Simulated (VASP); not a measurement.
# A single sheet of CrBr2 in VASP

Aim: model a single sheet of CrBr2 by a slab and find how far its highest filled level lies below the vacuum.

Program: VASP 6.6.1. Level of theory: PBEsol, spin-polarised from a ferromagnetic start (one magnetic atom a cell); plane waves and PAW (Br, Cr). Results are calculated unless marked as measured.

Report form: the programs' logs are mostly left out.

### 1. Set-up

The cell holds 3 atoms: 2 Br and 1 Cr. Its edges and angles: a = 4.168 Å, b = 4.168 Å, c = 18.016 Å, α = 90.0°, β = 90.0°, γ = 52.1°. It derives from CrBr2. 1 sheet cut from a layered arrangement of the crystal. Vacuum lies along c.

As a file:

```xyz
3
Lattice="4.1684 0.0000 0.0000 2.5597 3.2899 0.0000 0.0000 0.0000 18.0161" Properties=species:S:1:pos:R:3
Br    3.5396    1.7308   10.5161
Br    1.8826    0.9205    7.5000
Cr    6.0751    2.9706    9.0080
```

### 2. Relaxing the slab

All atoms relax at the fixed cell.

File INCAR:

```
SYSTEM = CrBr2
PREC = Normal
ENCUT = 300
EDIFF = 1E-05
NELM = 120
ISMEAR = 0
SIGMA = 0.05
LREAL = .FALSE.
ALGO = Fast
GGA = PS
NBANDS = 17
ISPIN = 2
MAGMOM = 0 0 3
LMAXMIX = 4
LORBIT = 11
LWAVE = .FALSE.
LCHARG = .FALSE.
KPAR = 2
IBRION = 2
NSW = 40
ISIF = 2
EDIFFG = -0.03
POTIM = 0.4
MAXMIX = 40
IDIPOL = 3
LDIPOL = .TRUE.
DIPOL = 0.5 0.5 0.5
```

File POSCAR:

```
CrBr2
1.0
    4.1683699850      0.0000000000      0.0000000000
    2.5597016450      3.2898686630      0.0000000000
    0.0000000000      0.0000000000     18.0160793074
Br Cr
2 1
Direct
    0.5260881120      0.5260881120      0.5837052070
    0.2798100870      0.2798100870      0.4162947930
    0.9029490990      0.9029490990      0.5000000000
```

File KPOINTS:

```
Automatic mesh
0
Gamma
7 7 1
0 0 0
```

The projector-augmented-wave data sets are Br and Cr (PBE family, release 64).

Started as:

```console
$ mpirun -np 2 vasp_std
```

Wall time 2.4 min (2 MPI ranks of AMD EPYC 7R43, shared host); peak memory 0.36 GiB.

The cell holds one magnetic atom, so no antiferromagnetic order fits into it. The gap is read at the computed k points alone, so it is an upper bound if they miss the band edges. LASPH is off, so gradient terms of the non-spherical density inside the spheres are left out; for open d or f shells this can shift gaps and moments. The PAW data sets were made with PBE, which is usual practice but a small mismatch for other functionals. The data set Cr keeps the semicore shell frozen, which is cheaper and a little less accurate. The run keeps the 4 symmetry operations of its start, so it cannot find a distortion of lower symmetry.

Relaxation path:

```
step  energy less that of the first step (eV)  largest force (eV/Å)
   1                                   0.0000                0.3937
   2                                  -0.0105                0.2856
   3                                  -0.0206                0.1213
   4                                  -0.0141                0.2807
   5                                  -0.0226                0.0498
   6                                  -0.0226                0.0517
   7                                  -0.0229                0.0498
   8                                  -0.0236                0.0430
   9                                  -0.0249                0.0211
```

The atoms that moved most (Å):

```
atom      dx      dy      dz  length
 Br1   0.009   0.005  -0.067   0.068
 Br2  -0.009  -0.005   0.067   0.068
```

Final coordinates:

```xyz
3
Lattice="4.1684 0.0000 0.0000 2.5597 3.2899 0.0000 0.0000 0.0000 18.0161" Properties=species:S:1:pos:R:3
Br    3.5490    1.7354   10.4492
Br    1.8731    0.9159    7.5669
Cr    6.0751    2.9706    9.0080
```

Numbers from this step:

```
electronic cycles                                 : 74
electrons                                         : 20
free energy (TOTEN)                               : -15.49 eV
Fermi energy                                      : -2.377 eV
moment of the cell, from the last line of the log : 4.002 μB
labelled metallic, from the levels on this mesh   : no
dipole moment                                     : 0, 0, 0 e·Å
gap on the k-mesh                                 : 0.5677 eV
least direct gap on the k-mesh                    : 0.7193 eV
```

Spin moment in the PAW sphere by atom:

```
atom  spin moment in the PAW sphere (μB)
 Br1                               -0.02
 Br2                               -0.02
 Cr3                                3.74
```

The run ended after 9 ionic steps, 0.025 eV below its first step, once the forces on the free atoms met EDIFFG = -0.03.

Only the dipole across the slab is computed (IDIPOL = 3); zeros along the plane are no results.

### 3. Potential and states of the slab

A static run writes the electrostatic potential without exchange and correlation (LVHAR), which is flat in the vacuum and gives the level to count from. The dipole correction cancels the field that unlike faces would set up across the vacuum.

File INCAR:

```
SYSTEM = CrBr2
PREC = Normal
ENCUT = 300
EDIFF = 1E-06
NELM = 120
ISMEAR = 0
SIGMA = 0.05
LREAL = .FALSE.
ALGO = Fast
GGA = PS
NBANDS = 24
ISPIN = 2
MAGMOM = 0 0 3
LMAXMIX = 4
LORBIT = 11
LWAVE = .TRUE.
LCHARG = .TRUE.
IDIPOL = 3
LDIPOL = .TRUE.
DIPOL = 0.5 0.5 0.5
LVHAR = .TRUE.
LVACPOTAV = .TRUE.
LELF = .TRUE.
NEDOS = 1500
```

File POSCAR:

```
CrBr2
1.0
    4.1683699850      0.0000000000      0.0000000000
    2.5597016450      3.2898686630      0.0000000000
    0.0000000000      0.0000000000     18.0160793074
Br Cr
2 1
Direct
    0.5274906002      0.5274906002      0.5799915138
    0.2784075988      0.2784075988      0.4200084862
    0.9029490990      0.9029490990      0.5000000000
```

KPOINTS is that of step 2.

File KPOINTS_OPT:

```
Line mode
14
Line-mode
Reciprocal
  0.00000000   0.00000000   0.00000000 GAMMA
  0.30977450  -0.30977450   0.00000000 X

  0.30977450  -0.30977450   0.00000000 X
  0.69022550   0.30977450   0.00000000 A1

  0.69022550   0.30977450   0.00000000 A1
  0.50000000   0.50000000   0.00000000 Y

  0.50000000   0.50000000   0.00000000 Y
  0.00000000   0.00000000   0.00000000 GAMMA
```

Started as:

```console
$ mpirun -np 2 vasp_std
```

Elapsed: 2.2 min, on 2 MPI ranks; peak memory 0.33 GiB.

With spin, VASP writes an ELF for each channel.

Numbers from this step:

| Quantity | Value |
| --- | --- |
| electronic cycles | 27 |
| Fermi energy | -2.379 eV |
| moment of the cell, from the last line of the log | 4 μB |
| least gap on mesh and path | 0.5007 eV |
| least direct gap on mesh and path | 0.6514 eV |
| vacuum levels | 2.388, 2.388 eV |
| ionisation potentials of the upper and lower face | 4.966, 4.966 eV |
| electron affinities of the upper and lower face | 4.465, 4.465 eV |

Spin up. The electronic bands at the labelled points (eV, zero at the valence-band top; v1 is the highest filled band, c1 the lowest empty one):

```
          point     v4     v3     v2     v1    c1    c2    c3    c4
              Γ  -1.52  -1.12  -0.95  -0.02  1.03  2.92  3.55  4.69
0.54 of the way  -1.11  -0.97  -0.64  -0.33  0.65  4.56  4.69  5.21
              X  -1.15  -1.04  -0.68  -0.23  0.76  4.75  5.31  6.77
0.46 of the way  -1.22  -1.13  -0.88   0.00  0.93  3.98  4.07  6.50
             A1  -1.15  -1.04  -0.68  -0.23  0.76  4.75  5.31  6.77
0.46 of the way  -1.12  -0.85  -0.84  -0.10  0.56  5.21  5.40  6.67
              Y  -1.55  -0.91  -0.73   0.00  0.98  4.33  4.71  6.25
0.46 of the way  -1.53  -0.97  -0.56  -0.33  0.99  4.13  4.66  5.50
              Γ  -1.52  -1.12  -0.95  -0.02  1.03  2.92  3.55  4.69
```

Of the projections kept (Br, Cr), the largest for each band there; the rest of the weight can lie on other orbitals:

```
point       v4       v3       v2       v1       c1       c2       c3       c4
    Γ  Cr 0.95  Cr 0.99  Cr 0.97  Cr 0.75  Cr 0.67  Cr 0.55  Cr 0.56  Br 0.63
    X  Cr 0.98  Cr 0.96  Cr 0.91  Cr 0.88  Cr 0.77  Cr 0.60  Br 0.52  Br 0.70
   A1  Cr 0.98  Cr 0.96  Cr 0.91  Cr 0.88  Cr 0.77  Cr 0.60  Br 0.52  Br 0.70
    Y  Cr 0.92  Cr 1.00  Cr 0.99  Cr 0.84  Cr 0.67  Cr 0.62  Br 0.60  Cr 0.54
    Γ  Cr 0.95  Cr 0.99  Cr 0.97  Cr 0.75  Cr 0.67  Cr 0.55  Cr 0.56  Br 0.63
```

The density of states has structure finer than the step of the table below, so its rows give means over 0.5 eV, whole bins alone (the curve runs from -12.0 to 8.49 eV). Peaks (eV: height): total up -4.87: 4.94, -1.08: 7.38, 5.15: 5.16, 7.17: 4.62; total down -2.97: 5.52, 2.49: 7.77, 2.78: 5.91, 8.24: 4.87; Br p up -4.87: 2.28, -3.72: 1.76, -3.47: 1.83, -3.22: 1.87; Br p down -4.16: 1.76, -3.55: 1.74, -3.30: 2.40, -2.97: 3.32; Cr s up 4.29: 0.560, 4.58: 0.352, 4.92: 0.365, 5.11: 0.374.

Table of density of states by energy, zero at the valence-band top; means over each step; values in states/eV/cell:

```
energy (eV)  total up  total down  Br p up  Br p down  Cr s up  Cr d up  Cr d down
       -6.5         0           0        0          0        0        0          0
       -6.0     0.288           0    0.119          0   0.0375   0.0172          0
       -5.5      1.12       0.614    0.465      0.281    0.118   0.0873     0.0210
       -5.0      1.95        1.47    0.879      0.695   0.0746    0.124     0.0476
       -4.5      1.84        1.76    0.848      0.868  0.00797    0.265     0.0541
       -4.0      2.04        1.80    0.929      0.956  0.00794    0.384      0.137
       -3.5      2.17        2.42     1.07       1.33   0.0105    0.342      0.214
       -3.0      2.18        3.03     1.24       1.81  0.00193    0.148      0.112
       -2.5     0.494       0.978    0.312      0.623   2.5e-5  0.00745     0.0113
       -2.0         0           0        0          0        0        0          0
       -1.5     0.401           0   0.0216          0  0.00593    0.321          0
       -1.0      4.50           0    0.177          0   0.0265     3.84          0
       -0.5      1.56           0    0.145          0   0.0144     1.22          0
        0.0      1.53           0    0.222          0   0.0210     1.11          0
        0.5      1.13           0    0.198          0   1.9e-4    0.731          0
        1.0     0.873      3.4e-4    0.191     7.6e-6   4.3e-5    0.561     2.4e-4
        1.5         0       0.527        0     0.0183        0        0      0.385
        2.0         0        2.09        0     0.0553        0        0       1.58
        2.5         0        4.66        0      0.176        0        0       3.74
        3.0    0.0406        2.70  0.00177      0.182  0.00473  0.00366       2.16
        3.5     0.289      0.0228   0.0226     8.3e-4   0.0267   0.0143     0.0132
        4.0     0.694       0.295   0.0518     0.0105   0.0791   0.0168     0.0360
        4.5      1.66       0.332    0.151     0.0141    0.213   0.0417    0.00923
        5.0      1.94        1.68    0.178     0.0721    0.181   0.0313     0.0583
        5.5     0.784        1.73   0.0505      0.111   0.0141  0.00768     0.0764
        6.0      1.37        1.55   0.0624      0.112   0.0245   0.0175     0.0520
        6.5      1.86        1.84   0.0881      0.104   0.0148   0.0612     0.0461
        7.0      2.72        1.86    0.132     0.0874   0.0171   0.0873     0.0642
        7.5      2.08        2.46   0.0841      0.105   0.0124   0.0407      0.138
        8.0      2.23        2.41    0.116      0.104   0.0105   0.0697      0.103
```

Zero at the Fermi level. Planar average of the electrostatic potential against height:

```
height (Å)  planar average of the electrostatic potential (eV)
       0.0                                                4.77
       0.5                                                4.77
       1.0                                                4.77
       1.5                                                4.77
       2.0                                                4.77
       2.5                                                4.77
       3.0                                                4.77
       3.5                                                4.77
       4.0                                                4.77
       4.5                                                4.77
       5.0                                                4.76
       5.5                                                4.71
       6.0                                                4.49
       6.5                                                3.41
       7.0                                               -2.14
       7.5                                               -6.62
       8.0                                               -6.00
       8.5                                               -3.07
       9.0                                               -4.03
       9.5                                               -3.09
      10.0                                               -5.88
      10.5                                               -6.67
      11.0                                               -2.38
      11.5                                                3.35
      12.0                                                4.47
      12.5                                                4.71
      13.0                                                4.76
      13.5                                                4.77
      14.0                                                4.77
      14.5                                                4.77
      15.0                                                4.77
      15.5                                                4.77
      16.0                                                4.77
      16.5                                                4.77
      17.0                                                4.77
      17.5                                                4.77
```

Density of states in the PAW spheres, an atom over height of the layer and energy from the Fermi level.

Values in states/eV, 22 rows by 3 columns, each cell a mean:
```
0.14 0.92 0.14
0.01 0.10 0.01
0.17 1.72 0.17
0.07 1.40 0.07
0.10 3.86 0.10
0.04 1.19 0.04
0.00 0.08 0.00
0.00 0.00 0.00
0.51 0.06 0.51
1.48 0.30 1.48
1.38 0.56 1.38
1.07 0.70 1.07
0.91 0.60 0.91
0.86 0.52 0.86
0.96 0.49 0.96
0.53 0.37 0.53
0.25 0.21 0.25
0.03 0.03 0.03
0.00 0.00 0.00
0.00 0.00 0.00
0.00 0.00 0.00
0.00 0.00 0.00
```
Columns: height of the layer (Å) from 7.6 to 10.4; rows upwards: energy from the Fermi level (eV) from -7.9 to 0.5.

Spin down. Electronic bands along the path, in eV, zero at the valence-band top; v1 is the highest filled band, c1 the lowest empty one:

```
          point     v4     v3     v2     v1    c1    c2    c3    c4
              Γ  -3.42  -2.85  -2.57  -2.48  1.54  2.05  2.24  2.82
0.54 of the way  -4.29  -3.10  -3.06  -2.86  2.18  2.26  2.35  2.55
              X  -4.49  -3.77  -3.30  -2.97  2.18  2.34  2.50  2.74
0.46 of the way  -4.04  -3.34  -3.31  -2.96  1.81  2.36  2.49  2.96
             A1  -4.49  -3.77  -3.30  -2.97  2.18  2.34  2.50  2.74
0.46 of the way  -4.10  -3.87  -3.12  -3.09  1.91  2.37  2.59  2.66
              Y  -3.52  -3.29  -3.06  -3.00  1.33  2.56  2.80  2.86
0.46 of the way  -3.55  -3.33  -2.81  -2.70  1.41  2.50  2.69  2.76
              Γ  -3.42  -2.85  -2.57  -2.48  1.54  2.05  2.24  2.82
```

Of the projections kept (Br, Cr), the largest for each band there; the rest of the weight can lie on other orbitals:

```
point       v4       v3       v2       v1       c1       c2       c3       c4
    Γ  Br 0.87  Br 0.97  Br 0.93  Br 0.99  Cr 0.93  Cr 0.91  Cr 0.98  Cr 0.88
    X  Br 0.86  Br 0.91  Br 0.80  Br 0.95  Cr 0.97  Cr 0.96  Cr 0.93  Cr 0.87
   A1  Br 0.86  Br 0.91  Br 0.80  Br 0.95  Cr 0.97  Cr 0.96  Cr 0.93  Cr 0.87
    Y  Br 0.71  Br 0.90  Br 0.95  Br 0.91  Cr 0.91  Cr 0.94  Cr 0.99  Cr 0.85
    Γ  Br 0.87  Br 0.97  Br 0.93  Br 0.99  Cr 0.93  Cr 0.91  Cr 0.98  Cr 0.88
```

Spin density in the ca plane at fractional y = 0.278, with atoms of Br within 0.2 Å of it.

Ten even steps from '0' (-0.025 e/Å³) to '9' (0.059 e/Å³), each cell a mean:
```
22222222222222222233455432222222222222222222
22222222222222222334677531122222222222222222
22222222222222223334799531122222222222222222
22222222222222233334698521233322222222222222
22222222222222333332356432333322222222222222
22222222222222334520034433333322222222222222
22222222222222334431013333333222222222222222
22222222222222232244222333322222222222222222
22222222222222222244323332222222222222222222
22222222222222222233333332222222222222222222
```
Columns run along c (18.0 Å), rows up along a (4.2 Å). Atoms in or near the plane, at fractional coordinates: Br at (0.42, 0.28).

Electrostatic potential energy in the ca plane at fractional y = 0.278, with atoms of Br within 0.2 Å of it. With pseudopotentials it is smooth inside the atoms' cores, unlike the true potential.

Values in eV, 6 rows by 16 columns, each cell a mean:
```
  2   2   2   2   2   2   1   0  -1  -3   1   2   2   2   2   2
  2   2   2   2   2   2   1  -1  -6 -16   0   2   2   2   2   2
  2   2   2   2   2   2  -4  -4  -4  -9   1   2   2   2   2   2
  2   2   2   2   2   0 -22 -14   0   0   2   2   2   2   2   2
  2   2   2   2   2  -1 -25 -17   1   2   2   2   2   2   2   2
  2   2   2   2   2   1 -11  -6   1   1   2   2   2   2   2   2
```
Columns run along c (18.0 Å; values clipped at the 3rd and 97th percentile), rows up along a (4.2 Å). Atoms in or near the plane, at fractional coordinates: Br at (0.42, 0.28).

Valence density in the ca plane at fractional y = 0.278, with atoms of Br within 0.2 Å of it. It is the smooth field of the valence electrons, not physical close to the nuclei.

Values in units of 1e-1 e/Å³, 6 rows by 16 columns, each cell a mean:
```
0.0 0.0 0.0 0.0 0.0 0.1 0.7 0.9 1.6 2.7 0.5 0.0 0.0 0.0 0.0 0.0
0.0 0.0 0.0 0.0 0.0 0.1 0.4 0.9 3.8 7.4 1.2 0.0 0.0 0.0 0.0 0.0
0.0 0.0 0.0 0.0 0.0 0.4 3.2 2.7 3.0 5.6 0.9 0.0 0.0 0.0 0.0 0.0
0.0 0.0 0.0 0.0 0.0 1.4 8.6 6.9 1.2 1.3 0.3 0.0 0.0 0.0 0.0 0.0
0.0 0.0 0.0 0.0 0.0 1.7 6.9 7.1 0.7 0.2 0.1 0.0 0.0 0.0 0.0 0.0
0.0 0.0 0.0 0.0 0.0 0.6 5.9 3.9 0.5 0.4 0.1 0.0 0.0 0.0 0.0 0.0
```
Columns run along c (18.0 Å), rows up along a (4.2 Å). Atoms in or near the plane, at fractional coordinates: Br at (0.42, 0.28).

The map of layer states is cut here 0.5 eV above the Fermi level, so it leaves out the states above that.

The vacuum level lies 4.97 eV above the highest filled level at the upper face; both faces agree, as the slab has next to no dipole.

The program found no field-free point at its default tolerance, but its printed level agrees with the flat part of the planar average.

### Going back: LASPH was left off

The input of the density-of-states run in step 3 doesn't set LASPH, which is off by default. Inside the PAW spheres, exchange and correlation then miss part of what the density's non-spherical shape contributes. That usually matters most for d and f shells, such as those of Cr, and VASP doesn't warn of it.

The log of the same run has this warning:

```text
 -----------------------------------------------------------------------------
|                                                                             |
|           W    W    AA    RRRRR   N    N  II  N    N   GGGG   !!!           |
|           W    W   A  A   R    R  NN   N  II  NN   N  G    G  !!!           |
|           W    W  A    A  R    R  N N  N  II  N N  N  G       !!!           |
|           W WW W  AAAAAA  RRRRR   N  N N  II  N  N N  G  GGG   !            |
|           WW  WW  A    A  R   R   N   NN  II  N   NN  G    G                |
|           W    W  A    A  R    R  N    N  II  N    N   GGGG   !!!           |
|                                                                             |
|     Did not find any points to average over, which means that no vacuum     |
|     field-free region was found. Please increase the size of  your cell     |
|     in the dimension of the dipole correction to obtain accurate            |
|     workfunction values.                                                    |
|                                                                             |
 -----------------------------------------------------------------------------
```

Levels are measured from the potential in the vacuum, so it has to be flat there. Widening the vacuum shows whether it was wide enough.

The rerun turns LASPH on and has 16 Å more vacuum, with the slab unchanged. Its thresholds are tighter too, and the first input is also run with tightened thresholds, to tell their effect from the setting's. Gentler mixing helps it to converge. Changes to INCAR:

```diff
-EDIFF = 1E-06
+EDIFF = 1E-08
-NELM = 120
+NELM = 500
-ALGO = Fast
+ALGO = Normal
+AMIN = 0.01
+AMIX = 0.1
+BMIX = 1
+AMIX_MAG = 0.4
+BMIX_MAG = 1
+LASPH = .TRUE.
```

The runs of the test:

| run | LASPH | cell height (Å) | gap (eV) | direct gap (eV) | valence top below the vacuum, upper face (eV) | wall time |
| --- | --- | --- | --- | --- | --- | --- |
| first run | off | 18.0 | 0.501 | 0.651 | 4.966 | 2.2 min |
| tighter thresholds and a steadier solver | off | 18.0 | 0.501 | 0.651 | 4.966 | 1.9 min |
| test | on | 26.0 | 0.553 | 0.701 | 4.973 | 2.8 min |
| rerun | on | 34.0 | 0.553 | 0.700 | 4.972 | 4.1 min |

The last two rows agree within 0.001 eV, so these results are converged in these settings to about that. The rerun's log still has the warning on the vacuum. The first run was on 2 MPI ranks of AMD EPYC 7R43 (Zen 3), shared host. The new runs used another build of VASP 6.6.1, on 2 MPI ranks of AMD EPYC (Zen 3) in a virtual machine, shared host.

The gap goes from 0.501 to 0.553 eV (+10.5 %) and the direct gap goes from 0.651 to 0.700 eV (+7.5 %). The new values replace the first ones. The other numbers above are still those of the first settings.

(Part 1 of 2 ends here.)

[Lines on the potential files, build, host, timing and source positions are cut from VASP's logs without a mark.]

[Logs are printed without paths, hosts, clocks, repeated set-up lines and the standing remarks that a program may print on its own settings, such as how far it seeks lower states.]

[Hosts, paths, dates, database ids (printed as entryN), source tags and the programs' standing remarks are cut or masked in the printed files.]

[In band tables of VASP the shares of atoms and orbitals are scaled to a sum of 1 inside the atoms' spheres.]

[Runs that stopped without an error message from VASP are left out.]
